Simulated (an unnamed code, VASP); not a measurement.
# Zn2C (antifluorite type (invented)) in two plane-wave programs, part 2 of 2

One calculation is typed for both programs; each brings its own data sets. How far apart do they land? The cell is generated by rule, not measured, and may not be a known phase. Of the first pair: The cell is taken from a series of runs on this material, whose earlier steps may have relaxed, scaled, displaced or heated it; both programs get it as it stands.

VASP 6.6.1 and the unnamed code.

So far: The structure; the unnamed code: relaxation of cell and atoms, LDA, pair 1; VASP: relaxation of cell and atoms, LDA, pair 1; Side by side.

### 5. VASP: relaxation of cell and atoms, LDA, pair 2

Level of this step: LDA; plane waves and PAW (C, Zn); invented cell (VASP).

The relaxed volume is the usual yardstick between codes: in a stiff, nearly cubic crystal its relative difference is about their pressure difference at one cell divided by the bulk modulus. Its start cell is another than that of the pair before, and may be another structure of the material.

Contents of INCAR:

```
SYSTEM = Zn2C
PREC = Accurate
ENCUT = 600
EDIFF = 1E-07
NELM = 120
ISMEAR = 0
SIGMA = 0.1
LREAL = .FALSE.
ALGO = Normal
GGA = CA
NBANDS = 20
LORBIT = 11
LWAVE = .FALSE.
LCHARG = .FALSE.
ISIF = 3
IBRION = 2
NSW = 80
EDIFFG = -0.005
LASPH = .TRUE.
GGA_COMPAT = .FALSE.
NELMIN = 4
EFERMI = MIDGAP
KPAR = 2
```

Contents of POSCAR:

```
Zn2C
1.0
    0.0000000000      2.5398836045      2.5398836045
    2.5398836045      0.0000000000      2.5398836045
    2.5398836045      2.5398836045      0.0000000000
C Zn
1 2
Direct
    0.0000000000      0.0000000000      0.0000000000
    0.2500000000      0.2500000000      0.2500000000
    0.7500000000      0.7500000000      0.7500000000
```

Contents of KPOINTS:

```
Automatic mesh
0
Gamma
8 8 8
0 0 0
```

The projector-augmented-wave data sets are C and Zn (LDA family, release 64).

Started as:

```bash
$ mpirun -np 2 vasp_std
```

Numbers of over 12 decimals in the logs are rounded to 6 here.

What it wrote:

```text
[... set-up lines as in an earlier step ...]
 entering main loop
       N       E                     dE             d eps       ncg     rms          rms(c)
DAV:   1     0.147709507775E+03    0.14771E+03   -0.15839E+04  1192   0.241E+03
DAV:   2    -0.308041055822E+01   -0.15079E+03   -0.14494E+03  1164   0.359E+02
DAV:   3    -0.136594794841E+02   -0.10579E+02   -0.10392E+02  1308   0.955E+01
DAV:   4    -0.138664715335E+02   -0.20699E+00   -0.20674E+00  1232   0.124E+01
[...]
DAV:  13    -0.118579671766E+02    0.24399E-06   -0.82359E-07  1308   0.881E-03    0.303E-03
DAV:  14    -0.118579669872E+02    0.18934E-06   -0.65313E-07  1412   0.112E-02    0.897E-04
DAV:  15    -0.118579669937E+02   -0.64829E-08   -0.69230E-08   780   0.175E-03
   1 F= -.11857967E+02 E0= -.11857888E+02  d E =-.118580E+02
[...]
N       E                     dE             d eps       ncg     rms          rms(c)
DAV:   1    -0.118582603263E+02   -0.29334E-03   -0.31901E-03  1300   0.122E+00    0.120E-01
DAV:   2    -0.118580081647E+02    0.25216E-03   -0.86529E-04  1300   0.785E-01    0.469E-02
DAV:   3    -0.118579803905E+02    0.27774E-04   -0.20032E-05  1328   0.590E-02    0.235E-02
DAV:   4    -0.118579710825E+02    0.93080E-05   -0.24223E-06  1664   0.324E-02    0.721E-03
DAV:   5    -0.118579700149E+02    0.10676E-05   -0.10322E-06  1692   0.153E-02    0.583E-04
DAV:   6    -0.118579700253E+02   -0.10429E-07   -0.23151E-07  1036   0.446E-03
   2 F= -.11857970E+02 E0= -.11857894E+02  d E =-.303160E-05
 trial-energy change:   -0.000003  1 .order   -0.000005   -0.000017    0.000008
 step:   0.5903(harm=  0.6820)  dis= 0.00000  next Energy=   -11.857972 (dE=-0.480E-05)
 reached required accuracy - stopping structural energy minimisation
```

From OUTCAR (step 5):

```text
  Total        0.0088563      0.0088563      0.0088563      0.0000000     -0.0000000     -0.0000000
  in kB        0.4334019      0.4334019      0.4334019      0.0000000     -0.0000000     -0.0000000
  external PRESSURE =       0.4334019 kB  Pullay stress =       0.0000000 kB

 POSITION                                       TOTAL-FORCE (eV/Angst)
 -----------------------------------------------------------------------------------
      5.07822      2.53911      2.53911         0.000000      0.000000      0.000000
      1.26955      1.26955      1.26955        -0.000000     -0.000000     -0.000000
      3.80866      3.80866      3.80866         0.000000      0.000000      0.000000
 -----------------------------------------------------------------------------------
    total drift:                               -0.000000      0.000000      0.000000

  FREE ENERGIE OF THE ION-ELECTRON SYSTEM (eV)
  ---------------------------------------------------
  free  energy   TOTEN  =       -11.8579700253 eV

  energy  without entropy=      -11.8578184144  energy(sigma->0) =      -11.85789422

[... 1 part as in an earlier step ...]

[... 3 further parts left out ...]
[key lines of the parts left out:]
E-fermi :   5.0733
```

The gap is under twice the smearing width, so the edge states are partly filled and the run can't tell a small gap from a semimetal.

### 6. The unnamed code: relaxation of cell and atoms, LDA, pair 2

Its own start cell and the same functional (in two slightly different forms), mesh and smearing now go to the unnamed code, which takes its cutoff from its data sets.

The two relaxations start from unlike cells of this crystal (the structure described is the unnamed code's start), so only their ends are compared.

Contents of input.yaml:

```yaml
crystal:
  lattice:
    - [0.0, 2.39058, 2.39058]
    - [2.39058, 0.0, 2.39058]
    - [2.39058, 2.39058, 0.0]
  atoms:
    - { symbol: C, position: [0.0, 0.0, 0.0] }
    - { symbol: Zn, position: [0.25, 0.25, 0.25] }
    - { symbol: Zn, position: [0.75, 0.75, 0.75] }
kpoints:
  mp_grid: { grid: [8, 8, 8] }
hamiltonian:
  xc: lda
scf:
  occupations: { method: gaussian, width: 0.1 }
output:
  forces: true
  stress: true
  eigenvalues: true
relax:
  adjacent_minimum: "off"
  f_tol: 0.05
  max_steps: 80
  cell: { stress_tol: 0.5 }
```

Started as:

```bash
$ dft run input.yaml --threads 2 --pin off --max-ram 5120MiB --backend cpu --events-out ev --progress --plain --runs-dir out
```

What it wrote:

```text
[...]
Crystal: 3 atoms, lattice volume = 27.324 Å³
Basis set: ecut = 420 eV, 531 PW (Γ)
Bands: 18, of which v1, the nominal top of the filled ones, is band 14 counted from 1 (13 counted from 0)
Symmetry: 48 space group operations
[...]
k-points: 29 of 512
[...]
k-point 28: bands = [... 10 lower, 5.9522, 7.5438, 7.7139, 7.7139, 16.8078, 18.2211, 18.2211, 18.2863]
--- Relaxed structure (6 steps of the walk, 6 accepted, 2 SCFs on fresh bases) ---
[...]
cell:  # Å, volume = 32.5664 Å³
    - [0, 2.534621, 2.534621]
    - [2.534621, 0, 2.534621]
    - [2.534621, 2.534621, 0]
  atoms:
    - { symbol: C, position: [0, 0, 0] }
    - { symbol: Zn, position: [0.25, 0.25, 0.25] }
    - { symbol: Zn, position: [0.750000, 0.750000, 0.750000] }
[key lines of the parts left out:]
SCF converged after 7 iterations
Free energy (F): -6733.490321 eV
Fermi energy:    12.931495 eV
P = ⅓ Tr σ = 0.0280 GPa (0.280 kbar)
```

It took 5.6 s on 2 threads of Arm Neoverse V1, shared host.

### 7. Side by side

The two programs side by side:

```
                                         quantity  unnamed  VASP  difference
                                      volume (Å³)   32.57  32.74     -0.53 %
edge a after relaxation, in the typed setting (Å)   3.584  3.591     -0.18 %
```

### 8. VASP: zone-centre phonons, LDA

Second derivatives magnify differences that forces hide, and they need a tight electronic threshold.

Contents of INCAR:

```
SYSTEM = Zn2C
PREC = Accurate
ENCUT = 600
EDIFF = 1E-08
NELM = 120
ISMEAR = 0
SIGMA = 0.01
LREAL = .FALSE.
ALGO = Normal
GGA = CA
NBANDS = 20
LORBIT = 11
LWAVE = .FALSE.
LCHARG = .FALSE.
ISIF = 2
IBRION = 8
LEPSILON = .TRUE.
LASPH = .TRUE.
GGA_COMPAT = .FALSE.
EFERMI = MIDGAP
KPAR = 2
```

Contents of POSCAR:

```
Zn2C
1.0
    0.0000000000      2.5351274891      2.5351274891
    2.5351274891      0.0000000000      2.5351274891
    2.5351274891      2.5351274891      0.0000000000
C Zn
1 2
Direct
    0.0000000000      0.0000000000      0.0000000000
    0.2500000000      0.2500000000      0.2500000000
    0.7500000000      0.7500000000      0.7500000000
```

Contents of KPOINTS:

```
Automatic mesh
0
Gamma
12 12 12
0 0 0
```

Started as:

```bash
$ mpirun -np 2 vasp_std
```

What it wrote:

```text
[... set-up lines as in an earlier step ...]
 entering main loop
       N       E                     dE             d eps       ncg     rms          rms(c)
DAV:   1     0.150768712183E+03    0.15077E+03   -0.15796E+04  2928   0.244E+03
DAV:   2    -0.272101415506E+01   -0.15349E+03   -0.14762E+03  2920   0.365E+02
DAV:   3    -0.136611468991E+02   -0.10940E+02   -0.10764E+02  3172   0.976E+01
DAV:   4    -0.138790753958E+02   -0.21793E+00   -0.21754E+00  3100   0.129E+01
[...]
DAV:  13    -0.118621201829E+02    0.22089E-06   -0.86291E-07  3172   0.929E-03    0.336E-03
DAV:  14    -0.118621199683E+02    0.21459E-06   -0.74315E-07  4192   0.121E-02    0.108E-03
DAV:  15    -0.118621199725E+02   -0.41559E-08   -0.48737E-08  3072   0.152E-03
   1 F= -.11862120E+02 E0= -.11862120E+02  d E =-.319478E-52
 Linear response reoptimize wavefunctions to high precision
DAV:   1    -0.118621199708E+02    0.17194E-08   -0.17931E-09  1912   0.100E-03
DAV:   2    -0.118621199708E+02   -0.56389E-10   -0.42875E-10  1624   0.159E-04
 Linear response G [H, r] |phi>, progress :
  Direction:   1
[...]
RMM:  11    -0.117671935697E+00    0.32584E-08    0.11826E-09  8843   0.159E-05    0.173E-06
 first order change of Fermi-energy   0.19312E-02
 force on displaced ion       1 direction 1 :  -3.256   0.000   0.000
 Born effective charge ion    1 direction 1 :  -4.414   0.000   0.000
 Linear response progress:
  Degree of freedom:   2/  2
       N       E                     dE             d eps       ncg     rms          rms(c)
RMM:   1    -0.213891502995E+00   -0.21389E+00    0.15852E-02 16066   0.220E+00
RMM:   2    -0.210054572349E+00    0.38369E-02   -0.26945E-03 15992   0.666E-01    0.915E-02
RMM:   3    -0.210004894612E+00    0.49678E-04   -0.19059E-04 19546   0.110E-01    0.543E-02
RMM:   4    -0.209849447397E+00    0.15545E-03   -0.15838E-05 19771   0.322E-02    0.257E-03
[...]
RMM:   9    -0.209865707853E+00    0.51257E-07    0.65915E-08 20612   0.849E-05    0.109E-05
RMM:  10    -0.209865627061E+00    0.80792E-07    0.27993E-08 19833   0.439E-05    0.209E-06
RMM:  11    -0.209865627395E+00   -0.33380E-09    0.14819E-08 16552   0.201E-05    0.124E-06
 first order change of Fermi-energy   0.22175E+00
 force on displaced ion       2 direction 1 :  -6.391  -0.000  -0.000
 Born effective charge ion    2 direction 1 :   2.169   0.000   0.000
 Born effective charges drift removed
 Linear response finished
```

From OUTCAR (step 8):

```text
  Total        0.1864399      0.1864399      0.1864399     -0.0000000     -0.0000000      0.0000000
  in kB        9.1668472      9.1668472      9.1668472     -0.0000000     -0.0000000      0.0000000
  external PRESSURE =       9.1668472 kB  Pullay stress =       0.0000000 kB

 POSITION                                       TOTAL-FORCE (eV/Angst)
 -----------------------------------------------------------------------------------
      0.00000      0.00000      0.00000         0.000000     -0.000000      0.000000
      1.26756      1.26756      1.26756        -0.000000     -0.000000     -0.000000
      3.80269      3.80269      3.80269         0.000000      0.000000      0.000000
 -----------------------------------------------------------------------------------
    total drift:                               -0.000000      0.000000      0.000000

 MACROSCOPIC STATIC DIELECTRIC TENSOR (including local field effects in DFT)
 ------------------------------------------------------
          49.057205     0.000000    -0.000000
           0.000000    49.057205     0.000000
           0.000000     0.000000    49.057205
 ------------------------------------------------------

 MACROSCOPIC STATIC DIELECTRIC TENSOR IONIC CONTRIBUTION
 ------------------------------------------------------
          32.835211     0.000000     0.000000
           0.000000    32.835211    -0.000000
           0.000000    -0.000000    32.835211
 ------------------------------------------------------

[... 1 part as in an earlier step ...]

[... 1 further part left out ...]
```

With a direct gap this small, the dielectric response converges slowly with the mesh, so tensor and charges are uncertain; a mesh that holds the point of the least gap tends to give too large a tensor.

### 9. The unnamed code: zone-centre phonons, LDA

The same cell, functional (in two slightly different forms) and mesh now go to the unnamed code, which takes its cutoff from its data sets.

The cell is taken from a series of runs on this material, whose earlier steps may have relaxed, scaled, displaced or heated it; both programs get it as it stands.

Contents of input.yaml:

```yaml
crystal:
  lattice:
    - [0.0, 2.5351274891, 2.5351274891]
    - [2.5351274891, 0.0, 2.5351274891]
    - [2.5351274891, 2.5351274891, 0.0]
  atoms:
    - { symbol: C, position: [0.0, 0.0, 0.0] }
    - { symbol: Zn, position: [0.25, 0.25, 0.25] }
    - { symbol: Zn, position: [0.75, 0.75, 0.75] }
kpoints:
  mp_grid: { grid: [12, 12, 12] }
hamiltonian:
  xc: lda
scf:
  occupations: { method: fixed }
output:
  eigenvalues: true
phonons:
  method: dfpt
  dielectric: true
  rigid_motions: translations
```

Started as:

```bash
$ dft run input.yaml --threads 2 --pin off --max-ram 5120MiB --backend cpu --events-out ev --progress --plain --runs-dir out
```

What it wrote:

```text
[...]
Crystal: 3 atoms, lattice volume = 32.586 Å³
Basis set: ecut = 420 eV, 609 PW (Γ), exchange–correlation on 48×48×48 points (8 copies of the dense FFT grid, shifted against one another)
Bands: 18, of which v1, the nominal top of the filled ones, is band 14 counted from 1 (13 counted from 0)
Symmetry: 48 space group operations
k-points: 280 of 1728 (irreducible under 4 space group operations, time reversal used)
[...]
optical modes at Γ + LO–TO along q̂ = [1.0000, 0.0000, 0.0000]:
      ω (cm⁻¹)  modes    IR ((D/Å)²/amu)
[...]
optical modes at Γ + LO–TO along q̂ = [0.0000, 1.0000, 0.0000]:
      ω (cm⁻¹)  modes    IR ((D/Å)²/amu)
[...]
475.23      1            37.1893
  optical modes at Γ + LO–TO along q̂ = [0.0000, 0.0000, 1.0000]:
      ω (cm⁻¹)  modes    IR ((D/Å)²/amu)
        213.22      3             0.0000
        276.08      2            74.3786
        475.23      1            37.1893
[key lines of the parts left out:]
SCF converged after 8 iterations
Free energy (F): -6733.495334 eV
Fermi energy:    12.810100 eV
```

Elapsed: 81 s, on 2 threads of Arm Neoverse V1, shared host.

### 10. Side by side

What differs besides the data sets and the points named for the pairs above, as far as they apply: fixed occupations in the unnamed code, narrow Gaussian smearing in VASP; VASP's response is taken on the typed mesh, the unnamed code refines its own for the field response alone. Total energies have different zeros and are not compared.

The two programs side by side:

```
                  quantity  unnamed  VASP  difference
optical mode 1 to 3 (cm⁻¹)   213.2  215.4     -1.00 %
optical mode 4 to 6 (cm⁻¹)   276.1  283.7     -2.69 %
```

Not compared: the dielectric constant (VASP's run gives none, or none that is converged on this mesh at a gap this small). Modes are paired by rising frequency, not by their patterns, so a pair may set unlike modes beside each other; they are those without the splitting of longitudinal modes.

### 11. Outcome

```json
{"difference in volume (relaxation of cell and atoms, LDA, pair 1)": "-0.58 %", "difference in volume (relaxation of cell and atoms, LDA, pair 2)": "-0.53 %", "r.m.s. difference of the optical zone-centre modes, each program's sorted by frequency (zone-centre phonons, LDA)": "5.6 cm⁻¹", "difference in optical mode 4 to 6 (zone-centre phonons, LDA)": "-2.7 %"}
```

In words: The difference in volume is -0.58 % (relaxation of cell and atoms, LDA, pair 1), within the 1.2 % picked in this series as the mark of a large difference, as far as the stopping tolerances let one tell. Among the rows given in per cent, the largest difference of the zone-centre phonons, LDA pair is in optical mode 4 to 6, -2.7 %. How closely two codes agree says nothing of how well the functional describes the real material.

### A fault in the set-up: too coarse a k mesh for the dielectric tensor

The dielectric tensor of VASP's phonon run in step 8 comes from a 12×12×12 mesh. It converges far more slowly with the k mesh than the energy does, because the transitions with the least energy weigh most and often lie in a small part of the zone. VASP doesn't warn of that, so only denser meshes can show it.

The rerun has a denser mesh (without the modes, to save time). Changes to INCAR:

```diff
-IBRION = 8
-KPAR = 2
```

KPOINTS:

```
Automatic mesh
0
Gamma
72 72 72
0 0 0
```

The runs of the test:

| run | k mesh | ε∞ xx |
| --- | --- | --- |
| first run | 12×12×12 | 49.057 |
| the same again | 12×12×12 | 49.056 |
| test | 18×18×18 | 24.820 |
| test | 24×24×24 | 19.111 |
| test | 36×36×36 | 16.373 |
| test | 48×48×48 | 15.806 |
| rerun | 72×72×72 | 15.588 |

The series hasn't fully settled: in its last step ε∞ xx goes from 15.806 to 15.588 (-1.4 %), so the rerun's values aren't final. The first run was on 2 MPI ranks of Intel Xeon Platinum 8488C (Sapphire Rapids), shared host. The new runs used another build of VASP 6.6.1, and the rerun was on 4 MPI ranks of AMD EPYC (Zen 4) in a virtual machine, shared host.

ε∞ xx goes from 49.057 to 15.588 (-68.2 %). These values supersede the first ones. Other numbers and conclusions that rest on the first run may be off too.

[Lines on the potential files, build, host, timing and source positions are cut from VASP's logs without a mark.]

[Logs are printed without paths, hosts, clocks, repeated set-up lines and the standing remarks that a program may print on its own settings, such as how far it seeks lower states.]

[Hosts, paths, dates, database ids (printed as entryN), source tags and the programs' standing remarks are cut or masked in the printed files.]
